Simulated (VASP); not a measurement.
# Bi2Se3 (Paraguanajuatite) with PBEsol: from relaxation to properties, part 7 of 8

Aim: relax Bi2Se3 (Paraguanajuatite) with PBEsol, compute its properties on that cell and hold them against experiment. The start is a cell from a database of measured crystal structures.

VASP 6.6.1, plane waves and PAW; the level of theory is named at each step.

Still holding for the runs below: Spin-orbit coupling is off here; it can split and shift levels that hold much weight on Bi by tenths of an eV or more.

So far, gap on the k-mesh (eV): step 2 (full relaxation (PBEsol)) 0.112; step 5 (density of states (PBEsol)) 0.105; step 8 (electric field gradients (PBEsol)) 0.113; step 9 (core levels (PBEsol)) 0.112; step 11 (starting orbitals for the hybrid) 0.121.

**13. Bands along the symmetry lines (TB-mBJ)**

This step: TB-mBJ; plane waves and PAW (Bi_d, Se) (VASP 6.6.1).

The mesh alone shows little of the dispersion and can miss band extrema, so KPOINTS_OPT adds a path through the symmetry points after the self-consistent cycle. TB-mBJ is a local potential fitted to gaps: it costs far less than a hybrid but gives no energy.

The input, INCAR:

```
SYSTEM = Bi2Se3
PREC = Accurate
ENCUT = 400
EDIFF = 1E-06
NELM = 150
ISMEAR = 0
SIGMA = 0.05
LREAL = .FALSE.
ALGO = Normal
METAGGA = MBJ
LASPH = .TRUE.
NBANDS = 39
LORBIT = 11
LWAVE = .FALSE.
LCHARG = .FALSE.
KPAR = 4
```

The input, POSCAR:

```
Bi2Se3
1.0
    2.0646299843      1.1920146772      9.5190895912
   -2.0646299843      1.1920146772      9.5190895912
    0.0000000000     -2.3840293544      9.5190895912
Bi Se
2 3
Direct
    0.4002354386      0.4002354386      0.4002354386
    0.5997645614      0.5997645614      0.5997645614
    0.0000000000      0.0000000000      0.0000000000
    0.2113660863      0.2113660863      0.2113660863
    0.7886339137      0.7886339137      0.7886339137
```

The input, KPOINTS:

```
Automatic mesh
0
Gamma
6 6 6
0 0 0
```

The input, KPOINTS_OPT:

```
Line mode
16
Line-mode
Reciprocal
  0.00000000   0.00000000   0.00000000 GAMMA
  0.50000000   0.00000000   0.00000000 L

  0.50000000   0.00000000   0.00000000 L
  0.50000000   0.17712063  -0.17712063 B1

  0.82287937   0.50000000   0.17712063 B
  0.50000000   0.50000000   0.50000000 Z

  0.50000000   0.50000000   0.50000000 Z
  0.00000000   0.00000000   0.00000000 GAMMA

  0.00000000   0.00000000   0.00000000 GAMMA
  0.33856032   0.00000000  -0.33856032 X

  0.66143968   0.33856032   0.00000000 Q
  0.50000000   0.50000000   0.00000000 F

  0.50000000   0.50000000   0.00000000 F
  0.66143968   0.66143968   0.17712063 P1

  0.66143968   0.66143968   0.17712063 P1
  0.50000000   0.50000000   0.50000000 Z

  0.50000000   0.00000000   0.00000000 L
  0.82287937   0.33856032   0.33856032 P
```

The projector-augmented-wave data sets are Bi_d and Se (PBE family, release 64).

Command:

```console
mpirun -np 4 vasp_std
```

Log:

```text
[banner, memory and clock lines left out]
running    4 mpi-ranks, on    1 nodes
 distrk:  each k-point on    1 cores,    4 groups
 distr:  one band on    1 cores,    1 groups

 POSCAR found type information on POSCAR BiSe
 POSCAR found :  2 types and       5 ions
 [... a notice as in an earlier step ...]

 LDA part: xc-table for (None), standard interpolation
 POSCAR, INCAR and KPOINTS ok, starting setup
 FFT: planning ... GRIDC
 FFT: planning ... GRID_SOFT
 FFT: planning ... GRID
 WAVECAR not read
 entering main loop
       N       E                     dE             d eps       ncg     rms          rms(c)
DAV:   1     0.320052308552E+04    0.32005E+04   -0.19312E+04  2504   0.107E+03
DAV:   2     0.280425554614E+04   -0.39627E+03   -0.37325E+03  2557   0.318E+02
DAV:   3     0.275710280344E+04   -0.47153E+02   -0.45581E+02  3085   0.121E+02
DAV:   4     0.275511800884E+04   -0.19848E+01   -0.19739E+01  3074   0.266E+01
DAV:   5     0.275504219736E+04   -0.75811E-01   -0.75798E-01  3566   0.470E+00    0.120E+01
DAV:   6     0.275529622704E+04    0.25403E+00   -0.63158E+00  3179   0.199E+01    0.992E+00
DAV:   7     0.275724375394E+04    0.19475E+01   -0.88901E-01  2742   0.707E+00    0.562E+00
DAV:   8     0.275901534508E+04    0.17716E+01   -0.11321E+00  2756   0.539E+00    0.187E+00
DAV:   9     0.275932777701E+04    0.31243E+00   -0.27274E-01  2826   0.250E+00    0.158E+00
DAV:  10     0.275966072017E+04    0.33294E+00   -0.68553E-02  2863   0.988E-01    0.102E+00
DAV:  11     0.275932054033E+04   -0.34018E+00   -0.38058E-02  3291   0.115E+00    0.713E-01
DAV:  12     0.275912490683E+04   -0.19563E+00   -0.20382E-02  2825   0.621E-01    0.441E-01
DAV:  13     0.275906333600E+04   -0.61571E-01   -0.38970E-03  2835   0.339E-01    0.219E-01
DAV:  14     0.275904165006E+04   -0.21686E-01   -0.53784E-03  2848   0.271E-01    0.108E-01
DAV:  15     0.275897469677E+04   -0.66953E-01   -0.12059E-03  2935   0.139E-01    0.822E-02
DAV:  16     0.275902072138E+04    0.46025E-01   -0.75030E-04  2805   0.136E-01    0.117E-01
DAV:  17     0.275899463509E+04   -0.26086E-01   -0.58588E-04  2763   0.157E-01    0.918E-02
DAV:  18     0.275901158351E+04    0.16948E-01   -0.31348E-04  2805   0.870E-02    0.457E-02
DAV:  19     0.275900632031E+04   -0.52632E-02   -0.59561E-05  2799   0.406E-02    0.529E-02
DAV:  20     0.275900598272E+04   -0.33759E-03   -0.27241E-05  2796   0.217E-02    0.441E-02
DAV:  21     0.275901148209E+04    0.54994E-02   -0.11324E-05  2694   0.191E-02    0.214E-02
DAV:  22     0.275901292736E+04    0.14453E-02   -0.15559E-05  2656   0.142E-02    0.189E-02
DAV:  23     0.275901305148E+04    0.12412E-03   -0.11739E-06  2328   0.535E-03    0.180E-02
DAV:  24     0.275901254005E+04   -0.51143E-03   -0.33920E-07  1810   0.476E-03    0.174E-02
DAV:  25     0.275901371581E+04    0.11758E-02   -0.40603E-06  2659   0.122E-02    0.773E-03
DAV:  26     0.275901399767E+04    0.28186E-03   -0.61225E-06  2570   0.935E-03    0.418E-03
DAV:  27     0.275901319465E+04   -0.80302E-03   -0.39789E-07  1570   0.355E-03    0.492E-03
DAV:  28     0.275901290127E+04   -0.29339E-03   -0.57953E-07  1903   0.452E-03    0.421E-03
DAV:  29     0.275901273719E+04   -0.16408E-03   -0.35109E-07  2096   0.584E-03    0.217E-03
DAV:  30     0.275901283437E+04    0.97187E-04   -0.33654E-07  1759   0.240E-03    0.136E-03
[...]
DAV:  34     0.275901305926E+04   -0.81690E-05   -0.29713E-08  1416   0.954E-04    0.772E-04
DAV:  35     0.275901309395E+04    0.34697E-04   -0.90708E-09  1416   0.515E-04    0.713E-04
DAV:  36     0.275901312023E+04    0.26278E-04   -0.36860E-09  1381   0.281E-04    0.611E-04
DAV:  37     0.275901316304E+04    0.42807E-04   -0.19518E-09  1360   0.279E-04    0.479E-04
DAV:  38     0.275901316517E+04    0.21296E-05   -0.10703E-09  1353   0.203E-04    0.386E-04
DAV:  39     0.275901313870E+04   -0.26470E-04   -0.10107E-09  1353   0.212E-04    0.166E-04
DAV:  40     0.275901310575E+04   -0.32952E-04   -0.19206E-09  1339   0.160E-04    0.100E-04
DAV:  41     0.275901309104E+04   -0.14701E-04   -0.37054E-10  1325   0.989E-05    0.869E-05
DAV:  42     0.275901307989E+04   -0.11153E-04   -0.20457E-10  1311   0.642E-05    0.475E-05
DAV:  43     0.275901306793E+04   -0.11958E-04   -0.11102E-10  1311   0.558E-05    0.306E-05
DAV:  44     0.275901306462E+04   -0.33175E-05   -0.33959E-11  1311   0.481E-05    0.206E-05
DAV:  45     0.275901306451E+04   -0.10257E-06   -0.72719E-11  1311   0.416E-05
   1 F= 0.27590131E+04 E0= 0.27590131E+04  d E =-.304868E-19
 Start KPOINTS_OPT (optional k-point list driver)
k-point batch [1-32\144]
       N       E                     dE             ncg
DAV:   1     0.191342224651E+04   -0.28266E+05     2496
DAV:   2    -0.108567690830E+05   -0.12770E+05     2616
DAV:   3    -0.123956602669E+05   -0.15389E+04     3060
DAV:   4    -0.124611524456E+05   -0.65492E+02     3178
DAV:   5    -0.124642260170E+05   -0.30736E+01     3908
DAV:   6    -0.124642789720E+05   -0.52955E-01     3868
DAV:   7    -0.124642798551E+05   -0.88311E-03     3947
DAV:   8    -0.124642798855E+05   -0.30378E-04     3404
DAV:   9    -0.124642798865E+05   -0.98066E-06     2080
[...]
k-point batch [129-144\144]
       N       E                     dE             ncg
DAV:   1     0.110573125098E+05   -0.19163E+05     1248
DAV:   2     0.461091903934E+04   -0.64464E+04     1320
DAV:   3     0.383090333305E+04   -0.78002E+03     1487
DAV:   4     0.379842467136E+04   -0.32479E+02     1576
DAV:   5     0.379671362953E+04   -0.17110E+01     2042
DAV:   6     0.379669111257E+04   -0.22517E-01     1818
DAV:   7     0.379669072065E+04   -0.39192E-03     1953
DAV:   8     0.379669070063E+04   -0.20023E-04     1816
DAV:   9     0.379669069999E+04   -0.64413E-06     1121
```

It took 7.3 min on 4 MPI ranks of Intel Xeon 6975P-C (Granite Rapids), shared host; peak memory 2.6 GiB.

OUTCAR, selected parts (step 13):

```text
   NELECT =      48.0000    total number of electrons

 E-fermi :   5.5318

 k-point     1 :       0.0000    0.0000    0.0000
  band No.  band energies     occupation
    ...
     20       3.2409      2.00000
     21       3.2409      2.00000
     22       3.8129      2.00000
     23       3.8129      2.00000
     24       5.2318      2.00000
     25       6.0403      0.00000
     26       6.7760      0.00000
     27       6.7760      0.00000
     28       7.7461      0.00000
     29       8.1433      0.00000
    ...

  Total     -102.0417500   -102.0417500   -100.3439007      0.0000000      0.0000000      0.0000000
  in kB    -1163.1024822  -1163.1024822  -1143.7498869      0.0000000      0.0000000      0.0000000
  external PRESSURE =   -1156.6516171 kB  Pullay stress =       0.0000000 kB

 POSITION                                       TOTAL-FORCE (eV/Angst)
 -----------------------------------------------------------------------------------
      0.00000      0.00000     11.42963        -0.000000     -0.000000      0.423466
      0.00000      0.00000     17.12764        -0.000000     -0.000000     -0.423466
      0.00000      0.00000      0.00000         0.000000      0.000000     -0.000000
      0.00000      0.00000      6.03604        -0.000000      0.000000      0.301621
      0.00000      0.00000     22.52123        -0.000000     -0.000000     -0.301621
 -----------------------------------------------------------------------------------
    total drift:                               -0.000000     -0.000000      0.000000

  FREE ENERGIE OF THE ION-ELECTRON SYSTEM (eV)
  ---------------------------------------------------
  free  energy   TOTEN  =      2759.0130645138 eV

  energy  without entropy=     2759.0130645138  energy(sigma->0) =     2759.01306451

[... 8 parts as in an earlier step ...]

[... 9 further parts left out ...]
```

This functional is a potential without an energy, so its energies, forces and stress mean nothing and are not read.

This step gave:

| Quantity | Value |
| --- | --- |
| SCF cycles | 45 |
| bands | 39 |
| irreducible k-points | 32 |
| Fermi energy | 5.532 eV |
| least gap on mesh and path | 0.8085 eV |
| least direct gap on mesh and path | 0.8085 eV |

Electronic bands along the path, in eV, zero at the valence-band top; v1 is the highest filled band, c1 the lowest empty one:

| point | v4 | v3 | v2 | v1 | c1 | c2 | c3 | c4 |
| --- | --- | --- | --- | --- | --- | --- | --- | --- |
| Γ | -1.99 | -1.42 | -1.42 | 0.00 | 0.81 | 1.54 | 1.54 | 2.51 |
| 0.53 of the way | -1.91 | -1.47 | -1.30 | -0.58 | 1.53 | 2.28 | 2.28 | 3.17 |
| L | -2.96 | -2.22 | -1.45 | -0.58 | 1.25 | 2.03 | 3.28 | 3.36 |
| 0.47 of the way | -2.51 | -2.20 | -1.85 | -1.26 | 2.40 | 2.69 | 3.31 | 3.55 |
| B1 | -2.65 | -1.99 | -1.19 | -0.79 | 1.90 | 2.43 | 3.02 | 3.99 |
| jump to B | -2.65 | -1.99 | -1.19 | -0.79 | 1.90 | 2.43 | 3.02 | 3.99 |
| 0.47 of the way | -1.85 | -1.79 | -1.29 | -1.05 | 2.18 | 2.46 | 2.76 | 2.90 |
| Z | -1.62 | -1.62 | -1.37 | -0.40 | 1.09 | 1.84 | 1.84 | 2.46 |
| 0.53 of the way | -1.68 | -1.48 | -1.48 | -0.18 | 0.95 | 1.65 | 1.65 | 2.49 |
| Γ | -1.99 | -1.42 | -1.42 | 0.00 | 0.81 | 1.54 | 1.54 | 2.51 |
| 0.47 of the way | -2.54 | -1.21 | -0.74 | -0.64 | 1.57 | 1.85 | 2.31 | 3.31 |
| X | -2.95 | -1.86 | -1.30 | -0.80 | 1.91 | 2.71 | 2.76 | 4.21 |
| jump to Q | -2.95 | -1.86 | -1.30 | -0.80 | 1.91 | 2.71 | 2.76 | 4.21 |
| 0.47 of the way | -3.11 | -1.43 | -0.92 | -0.59 | 1.61 | 1.82 | 2.37 | 4.18 |
| F | -1.94 | -1.85 | -1.82 | -1.04 | 1.65 | 2.22 | 2.66 | 3.31 |
| 0.47 of the way | -2.13 | -1.81 | -1.65 | -1.06 | 1.66 | 2.21 | 2.60 | 3.31 |
| P1 | -2.39 | -1.72 | -1.50 | -1.06 | 1.64 | 2.25 | 2.44 | 3.33 |
| 0.47 of the way | -2.21 | -1.56 | -1.43 | -0.47 | 1.47 | 2.06 | 2.69 | 3.21 |
| Z | -1.62 | -1.62 | -1.37 | -0.40 | 1.09 | 1.84 | 1.84 | 2.46 |
| jump to L | -2.96 | -2.22 | -1.45 | -0.58 | 1.25 | 2.03 | 3.28 | 3.36 |
| 0.47 of the way | -2.82 | -1.91 | -1.52 | -0.75 | 1.40 | 2.14 | 2.82 | 3.40 |
| P | -2.39 | -1.72 | -1.50 | -1.06 | 1.64 | 2.25 | 2.44 | 3.33 |

Of the projections kept (Bi, Se), the largest for each band there, as a share of the weight inside these atoms' spheres; weight between the spheres isn't counted:

| point | v4 | v3 | v2 | v1 | c1 | c2 | c3 | c4 |
| --- | --- | --- | --- | --- | --- | --- | --- | --- |
| Γ | Se 0.81 | Se 0.93 | Se 0.93 | Se 0.82 | Bi 0.71 | Bi 0.79 | Bi 0.79 | Bi 0.63 |
| L | Se 0.70 | Se 0.89 | Se 0.94 | Se 0.80 | Bi 0.64 | Bi 0.66 | Se 0.56 | Se 0.56 |
| B1 | Se 0.65 | Se 0.88 | Se 0.88 | Se 0.80 | Bi 0.54 | Bi 0.61 | Se 0.52 | Bi 0.51 |
| B | Se 0.65 | Se 0.88 | Se 0.88 | Se 0.80 | Bi 0.54 | Bi 0.61 | Se 0.52 | Bi 0.51 |
| Z | Se 0.95 | Se 0.95 | Se 0.70 | Se 0.74 | Bi 0.56 | Bi 0.73 | Bi 0.73 | Bi 0.67 |
| Γ | Se 0.81 | Se 0.93 | Se 0.93 | Se 0.82 | Bi 0.71 | Bi 0.79 | Bi 0.79 | Bi 0.63 |

The gap moves by +0.70 eV against PBEsol.

**14. Band structure (PBEsol) with a changed input**

This step: PBEsol; plane waves and PAW (Bi_d, Se) (VASP 6.6.1).

The mesh alone shows little of the dispersion and can miss band extrema, so KPOINTS_OPT adds a path through the symmetry points after the self-consistent cycle. Some settings are moved from the usual, to see what they do.

The input, INCAR:

```
SYSTEM = Bi2Se3
PREC = Accurate
ENCUT = 400
EDIFF = 1E-06
NELM = 100
ISMEAR = 0
SIGMA = 0.05
LREAL = .FALSE.
ALGO = Normal
GGA = PS
NBANDS = 39
LORBIT = 11
LWAVE = .FALSE.
LCHARG = .FALSE.
KPAR = 4
NELECT = 49
LASPH = .FALSE.
```

POSCAR is that of step 13.

KPOINTS is that of step 13.

KPOINTS_OPT is that of step 13.

Command:

```console
mpirun -np 4 vasp_std
```

Log:

```text
[... set-up lines as in an earlier step ...]
 entering main loop
       N       E                     dE             d eps       ncg     rms          rms(c)
DAV:   1     0.442412328315E+03    0.44241E+03   -0.19506E+04  2504   0.108E+03
DAV:   2     0.348655797161E+02   -0.40755E+03   -0.38467E+03  2542   0.325E+02
DAV:   3    -0.146459228768E+02   -0.49512E+02   -0.47947E+02  3094   0.124E+02
DAV:   4    -0.166702542587E+02   -0.20243E+01   -0.20121E+01  2962   0.273E+01
DAV:   5    -0.167435998934E+02   -0.73346E-01   -0.73337E-01  3487   0.503E+00BRMIX: very serious problems
 the old and the new charge density differ
 old charge density:    48.00000 new   49.00000
BRMIX: very serious problems
 the old and the new charge density differ
 old charge density:    48.00000 new   49.00000
BRMIX: very serious problems
 the old and the new charge density differ
 old charge density:    48.00000 new   49.00000
BRMIX: very serious problems
 the old and the new charge density differ
 old charge density:    48.00000 new   49.00000
    0.632E+00
DAV:   6    -0.160567152691E+02    0.68688E+00   -0.89510E-01  3340   0.525E+00    0.373E+00
DAV:   7    -0.160540658441E+02    0.26494E-02   -0.29806E-01  2933   0.191E+00    0.179E+00
DAV:   8    -0.160521826148E+02    0.18832E-02   -0.28891E-02  2973   0.798E-01    0.437E-01
DAV:   9    -0.160519856121E+02    0.19700E-03   -0.17325E-03  3452   0.244E-01    0.966E-02
DAV:  10    -0.160520216720E+02   -0.36060E-04   -0.53968E-04  2926   0.928E-02    0.381E-02
DAV:  11    -0.160520328053E+02   -0.11133E-04   -0.54055E-05  3087   0.365E-02    0.177E-02
DAV:  12    -0.160520371942E+02   -0.43889E-05   -0.12635E-05  2662   0.165E-02    0.485E-03
DAV:  13    -0.160520375029E+02   -0.30872E-06   -0.11121E-06  2214   0.670E-03
   1 F= -.16052038E+02 E0= -.16049527E+02  d E =-.502152E-02
 Start KPOINTS_OPT (optional k-point list driver)
k-point batch [1-32\144]
       N       E                     dE             ncg
DAV:   1     0.200028914752E+04   -0.28506E+05     2496
DAV:   2    -0.107515477345E+05   -0.12752E+05     2575
DAV:   3    -0.122624354014E+05   -0.15109E+04     3095
DAV:   4    -0.123212562707E+05   -0.58821E+02     2932
DAV:   5    -0.123235109327E+05   -0.22547E+01     3536
DAV:   6    -0.123235576615E+05   -0.46729E-01     3275
DAV:   7    -0.123235586023E+05   -0.94079E-03     3552
DAV:   8    -0.123235586182E+05   -0.15924E-04     3203
DAV:   9    -0.123235586185E+05   -0.25459E-06     1832
[...]
k-point batch [129-144\144]
       N       E                     dE             ncg
DAV:   1     0.111824780724E+05   -0.19346E+05     1248
DAV:   2     0.476103596595E+04   -0.64214E+04     1296
DAV:   3     0.400235974715E+04   -0.75868E+03     1510
DAV:   4     0.397355469131E+04   -0.28805E+02     1472
DAV:   5     0.397241128334E+04   -0.11434E+01     1873
DAV:   6     0.397239042089E+04   -0.20862E-01     1587
DAV:   7     0.397238999501E+04   -0.42589E-03     1881
DAV:   8     0.397238998742E+04   -0.75883E-05     1446
DAV:   9     0.397238998721E+04   -0.20990E-06      953
```

The job ended after 3.4 min (4 MPI ranks; peak memory 2.3 GiB; 13 min of CPU time).

(Part 7 of 8 ends here.)

[Lines on the potential files, build, host, timing and source positions are cut from VASP's logs without a mark.]

[Logs are printed without paths, hosts, clocks, repeated set-up lines and the standing remarks that a program may print on its own settings, such as how far it seeks lower states.]

[Hosts, paths, dates, database ids (printed as entryN), source tags and the programs' standing remarks are cut or masked in the printed files.]

[In band tables of VASP the shares of atoms and orbitals are scaled to a sum of 1 inside the atoms' spheres.]
